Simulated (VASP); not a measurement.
# MgBe2S3 (P4/mmm) in VASP: further runs, part 2 of 2

VASP 6.6.1. The steps go on from the part before.

## 4. Relaxation of cell and atoms, PBE

INCAR

```
SYSTEM = MgBe2S3
PREC = Accurate
ENCUT = 600
EDIFF = 1E-6
ISMEAR = 0
SIGMA = 0.1
LREAL = .FALSE.
LASPH = .TRUE.
NELM = 100
ALGO = Normal
ISIF = 3
LWAVE = .FALSE.
LCHARG = .FALSE.
GGA = PE
IBRION = 2
NSW = 90
EDIFFG = -0.04
```

KPOINTS

```
Automatic mesh
0
G
  4 4 4
  0 0 0
```

POSCAR

```
MgBe2S3
1.0
    4.0165731500      0.0000000000      0.0000000000
    0.0000000000      4.0165731500      0.0000000000
    0.0000000000      0.0000000000      6.0964910800
Mg Be S
1 2 3
Direct
    0.0000000000      0.0000000000      0.0000000000
    0.5000000000      0.0000000000      0.5000000000
    0.0000000000      0.5000000000      0.5000000000
    0.5000000000      0.5000000000      0.7763906100
    0.5000000000      0.5000000000      0.2236093900
    0.5000000000      0.5000000000      0.5000000000
```

Launch:

```sh
$ cat potpaw_PBE.64/Mg/POTCAR potpaw_PBE.64/Be/POTCAR potpaw_PBE.64/S/POTCAR > POTCAR
$ mpirun -np 1 vasp_std > vasp.out
```

It took 2.1 min on 1 thread of Intel Xeon 6975P-C (Granite Rapids), shared host; peak memory 0.25 GiB.

The run converged. Its results:

```
Free energy                            : -20.1120 eV
Relaxed volume                         : 20.82 Å³/atom
Relaxed cell                           : a = 3.860 Å, b = 3.860 Å, c = 8.385 Å, α = 90.00°, β = 90.00°, γ = 90.00°
Space group after relaxing (to 0.05 Å) : P4/mmm (No. 123)
Energy gained by relaxing              : 1492.1 meV/atom
Ionic steps                            : 15
Pressure after relaxing                : 0.1 GPa
Largest force after relaxing           : 0.005 eV/Å
Band gap on the k mesh                 : zero (band 12 reaches 4.38 eV, above the bottom of band 13 at 3.19 eV)
```

Forces on the atoms (eV/Å):
```
Mg   0.000  0.000  0.000
Be   0.000  0.000  0.000
Be   0.000  0.000  0.000
S    0.000  0.000 -0.005
S    0.000  0.000  0.005
S    0.000  0.000  0.000
```

Step by step:
```tsv
step	energy change (eV)	largest force (eV/Å)	pressure (GPa)	volume (Å³)
1	0.0000	18.2768	32.66	98.35
2	1.7890	50.6270	25.54	145.45
3	-8.2859	3.2008	0.96	120.14
4	-8.7137	1.6902	-1.84	123.44
5	-8.8406	0.7730	-1.53	122.32
6	-8.9046	0.5421	0.16	119.77
7	-8.9118	0.4275	0.93	118.61
8	-8.9304	0.0389	0.83	119.95
9	-8.9332	0.2052	0.81	120.70
10	-8.9458	0.0425	0.10	123.15
11	-8.9483	0.0701	-0.36	124.93
12	-8.9515	0.0737	-0.14	124.89
13	-8.9523	0.0762	0.03	124.85
14	-8.9525	0.0413	0.12	124.93
15	-8.9526	0.0049	0.09	124.91
```

Final structure:
```yaml
crystal:
  lattice:
    - [3.85961, 0.00000, 0.00000]
    - [0.00000, 3.85961, 0.00000]
    - [0.00000, 0.00000, 8.38489]
  atoms:
    - { symbol: Mg, position: [0.00000, 0.00000, 0.00000] }
    - { symbol: Be, position: [0.50000, 0.00000, 0.50000] }
    - { symbol: Be, position: [0.00000, 0.50000, 0.50000] }
    - { symbol: S, position: [0.50000, 0.50000, 0.87097] }
    - { symbol: S, position: [0.50000, 0.50000, 0.12903] }
    - { symbol: S, position: [0.50000, 0.50000, 0.50000] }
```

Levels at points of the mesh, in eV from the Fermi level:
| k point | band 10 | band 11 | band 12 | band 13 | band 14 | band 15 |
| --- | --- | --- | --- | --- | --- | --- |
| (0.00, 0.00, 0.00) | -1.27 | -0.88 | -0.88 | -0.21 | 0.95 | 2.33 |
| (0.50, 0.00, 0.00) | -3.07 | -0.61 | 0.67 | 0.72 | 1.26 | 1.83 |
| (0.50, 0.50, 0.00) | -3.07 | -2.43 | -2.43 | -0.12 | 1.29 | 1.29 |
| (0.00, 0.00, 0.50) | -1.24 | -0.83 | -0.83 | -0.53 | 0.96 | 1.19 |
| (0.50, 0.00, 0.50) | -2.78 | -0.57 | -0.02 | 0.58 | 1.26 | 1.60 |
| (0.50, 0.50, 0.50) | -3.02 | -2.21 | -2.21 | -0.24 | 0.78 | 0.78 |

Caveat: the k points lie up to 0.41 Å⁻¹ apart in the final cell; the volume moved by over 15 % at a fixed basis, so the end points are rough.

## 5. Single point, PBE

This run uses another cell than the first one, of 20.97 Å³/atom, 1.280 times its volume.

INCAR

```
SYSTEM = MgBe2S3
PREC = Accurate ; ENCUT = 520
EDIFF = 1E-7 ; ISMEAR = 0
SIGMA = 0.1 ; LREAL = .FALSE.
LASPH = .TRUE. ; NELM = 100
ALGO = Normal ; ISIF = 2
LWAVE = .FALSE. ; LCHARG = .TRUE.
GGA = PE ; LELF = .TRUE.
LVHAR = .TRUE. ; NBANDS = 21
```

KPOINTS

```
regular mesh
0
G
  10 10 6
  0 0 0
```

POSCAR

```
MgBe2S3
1.0
    3.8518260999      0.0000000000      0.0000000000
    0.0000000000      3.8518260999      0.0000000000
    0.0000000000      0.0000000000      8.4823049548
Mg Be S
1 2 3
Direct
    0.0000000000      0.0000000000      0.0000000000
    0.5000000000      0.0000000000      0.5000000000
    0.0000000000      0.5000000000      0.5000000000
    0.5000000000      0.5000000000      0.8718011488
    0.5000000000      0.5000000000      0.1281988512
    0.5000000000      0.5000000000      0.5000000000
```

Launch:

```sh
$ cat potpaw_PBE.64/Mg/POTCAR potpaw_PBE.64/Be/POTCAR potpaw_PBE.64/S/POTCAR > POTCAR
$ mpirun -np 1 vasp_std > vasp.out
```

Run time: 80 s. Hardware: 1 thread of Intel Xeon 6975P-C (Granite Rapids), shared host; peak memory 0.36 GiB.

The run converged. Its results:

```yaml
Free_energy: -19.9610 eV
Pressure: -0.1 GPa
Largest_force: 0.094 eV/Å
Band_gap_on_the_k_mesh: zero (band 12 reaches 4.31 eV, above the bottom of band 13 at 3.14 eV)
```

Forces in eV/Å, atoms in the order of the input:
```
Mg   0.000  0.000  0.000
Be   0.000  0.000  0.000
Be   0.000  0.000  0.000
S    0.000  0.000  0.094
S    0.000  0.000 -0.094
S    0.000  0.000  0.000
```

Stress tensor (GPa, compression positive):
```
-0.08  0.00  0.00
 0.00 -0.08  0.00
 0.00  0.00 -0.28
```

Levels at points of the mesh, in eV from the Fermi level:
| k point | band 9 | band 10 | band 11 | band 12 | band 13 | band 14 | band 15 | band 16 |
| --- | --- | --- | --- | --- | --- | --- | --- | --- |
| (0.00, 0.00, 0.00) | -3.75 | -1.45 | -1.14 | -1.14 | -0.46 | 0.78 | 1.92 | 2.19 |
| (0.50, 0.00, 0.00) | -3.45 | -3.32 | -0.87 | 0.39 | 0.55 | 1.07 | 1.64 | 2.17 |
| (0.50, 0.50, 0.00) | -4.71 | -3.27 | -2.68 | -2.68 | -0.38 | 1.03 | 1.03 | 2.37 |
| (0.00, 0.00, 0.50) | -3.77 | -1.43 | -1.10 | -1.10 | -0.76 | 0.80 | 0.88 | 3.25 |
| (0.50, 0.00, 0.50) | -3.47 | -3.07 | -0.83 | -0.24 | 0.38 | 1.07 | 1.32 | 1.77 |
| (0.50, 0.50, 0.50) | -3.35 | -3.26 | -2.49 | -2.49 | -0.48 | 0.58 | 0.58 | 1.40 |

## 6. Single point, PBE

This run uses another cell than the first one, of 20.85 Å³/atom, 1.272 times its volume.

INCAR

```
PREC = Accurate
ENCUT = 600
EDIFF = 1E-6
ISMEAR = 0
SIGMA = 0.1
LREAL = False
LASPH = True
NELM = 120
ALGO = Normal
ISIF = 2
LWAVE = False
LCHARG = False
GGA = PE
NBANDS = 25
GGA_COMPAT = False
```

KPOINTS

```
regular mesh
0
Gamma
  4 4 4
```

POSCAR

```
MgBe2S3
1.0
    3.8637092479      0.0000000000      0.0000000000
    0.0000000000      3.8637092479      0.0000000000
    0.0000000000      0.0000000000      8.3812427180
Mg Be S
1 2 3
Direct
    0.0000000000      0.0000000000      0.0000000000
    0.5000000000      0.0000000000      0.5000000000
    0.0000000000      0.5000000000      0.5000000000
    0.5000000000      0.5000000000      0.8705305829
    0.5000000000      0.5000000000      0.1294694171
    0.5000000000      0.5000000000      0.5000000000
```

Potentials or basis: VASP PAW PBE potentials, release 64 (Mg_sv, Be, S).

Launch:

```sh
$ cat potpaw_PBE.64/Mg_sv/POTCAR potpaw_PBE.64/Be/POTCAR potpaw_PBE.64/S/POTCAR > POTCAR
$ mpirun -np 1 vasp_std > vasp.out
```

Run time: 67 s. Hardware: 1 thread of Intel Xeon Platinum 8488C (Sapphire Rapids), shared host; peak memory 0.25 GiB.

It converged, with:

```yaml
Free_energy: -20.1550 eV
Pressure: -0.1 GPa
Largest_force: 0.076 eV/Å
Band_gap_on_the_k_mesh: zero (band 16 reaches 4.35 eV, above the bottom of band 17 at 3.16 eV)
```

Forces on the atoms (eV/Å):
```
Mg   0.000  0.000  0.000
Be   0.000  0.000  0.000
Be   0.000  0.000  0.000
S    0.000  0.000  0.076
S    0.000  0.000 -0.076
S    0.000  0.000  0.000
```

Levels at points of the mesh, in eV from the Fermi level:
```
           k point  band 12  band 13  band 14  band 15  band 16  band 17  band 18  band 19  band 20  band 21
(0.00, 0.00, 0.00)    -3.51    -3.51    -1.28    -0.90    -0.90    -0.19     0.94     2.31     2.35     3.85
(0.50, 0.00, 0.00)    -4.90    -3.22    -3.07    -0.63     0.68     0.72     1.27     1.83     2.54     2.77
(0.50, 0.50, 0.00)    -4.69    -4.49    -3.05    -2.44    -2.44    -0.09     1.30     1.30     2.74     2.81
(0.00, 0.00, 0.50)    -3.53    -3.53    -1.25    -0.85    -0.85    -0.51     0.96     1.16     3.45     3.61
(0.50, 0.00, 0.50)    -3.34    -3.23    -2.79    -0.58    -0.01     0.57     1.27     1.57     1.96     2.58
(0.50, 0.50, 0.50)    -5.25    -3.04    -3.00    -2.22    -2.22    -0.21     0.79     0.79     1.66     3.16
```

Caveat: the k points lie up to 0.41 Å⁻¹ apart; the cutoff is under 1.25 times the usual one of these potentials, so pressure, stress and relaxed cells hold a basis-set (Pulay) error.

## 7. The runs side by side

```csv
task,potentials or basis,cell,k mesh,cutoff (eV),second run,gap on the mesh (eV),pressure (GPa),largest force (eV/Å)
single point,"VASP PAW PBE potentials, release 64 (Mg, Be, S)","a = 4.017, b = 4.017, c = 6.096 Å, 6 atoms",4 × 4 × 4,520,-,none,32.6,18.28
single point,"VASP PAW PBE potentials, release 64 (Mg, Be, S)","a = 3.864, b = 3.864, c = 8.381 Å, 6 atoms",4 × 4 × 4,520,-,none,-0.1,0.08
relaxation of cell and atoms,"VASP PAW PBE potentials, release 64 (Mg, Be, S)","relaxed from a = 4.017, b = 4.017, c = 6.096 Å, 6 atoms",4 × 4 × 4,600,-,none,0.1,-
single point,"VASP PAW PBE potentials, release 64 (Mg, Be, S)","a = 3.852, b = 3.852, c = 8.482 Å, 6 atoms",10 × 10 × 6,520,-,none,-0.1,0.09
single point,"VASP PAW PBE potentials, release 64 (Mg_sv, Be, S)","a = 3.864, b = 3.864, c = 8.381 Å, 6 atoms",4 × 4 × 4,600,valence_matched,none,-0.1,0.08
```

Alike in all rows: level PBE; no spin polarisation; smearing gaussian 0.1 eV.

Caveats: some runs use coarse meshes; forces of over 1 eV/Å act on the atoms, so gaps and moduli don't describe the material at rest (some runs); the volume moved by over 15 % at a fixed basis, so the end points are rough (some runs); the cutoff is under 1.25 times the usual one of these potentials, so pressure, stress and relaxed cells hold a basis-set (Pulay) error (some runs).

Total energies depend on the potentials used, so only differences within one code and one set of settings carry meaning.

Follow-up:

A setting needs another look in one of the VASP runs behind these results (MgBe2S3, PBE, 4×4×4 mesh, Mg_sv). ENCUT = 600 eV leaves little margin over the default cutoff (ENMAX) of the Mg_sv potential. An incomplete basis shows most in the stress, where it acts as a false pressure (Pulay stress), and so also in a relaxed cell. The usual choice for stresses is about 1.3 times the largest ENMAX.

So the calculation was run again with this line in the INCAR, all else as before:

```
ENCUT = 650
```

|  | first run | second run |
| --- | --- | --- |
| pressure (GPa) | -0.06 | -0.11 |
| largest force on an atom (eV/Å) | 0.076 | 0.076 |

Here the changes are small in absolute terms, which could only be known by checking.

Both runs used VASP 6.6.1, the later one in a build with local bug fixes that don't change this comparison. The second took 46 s on one core of an Intel Xeon 6975P-C, on a shared host.
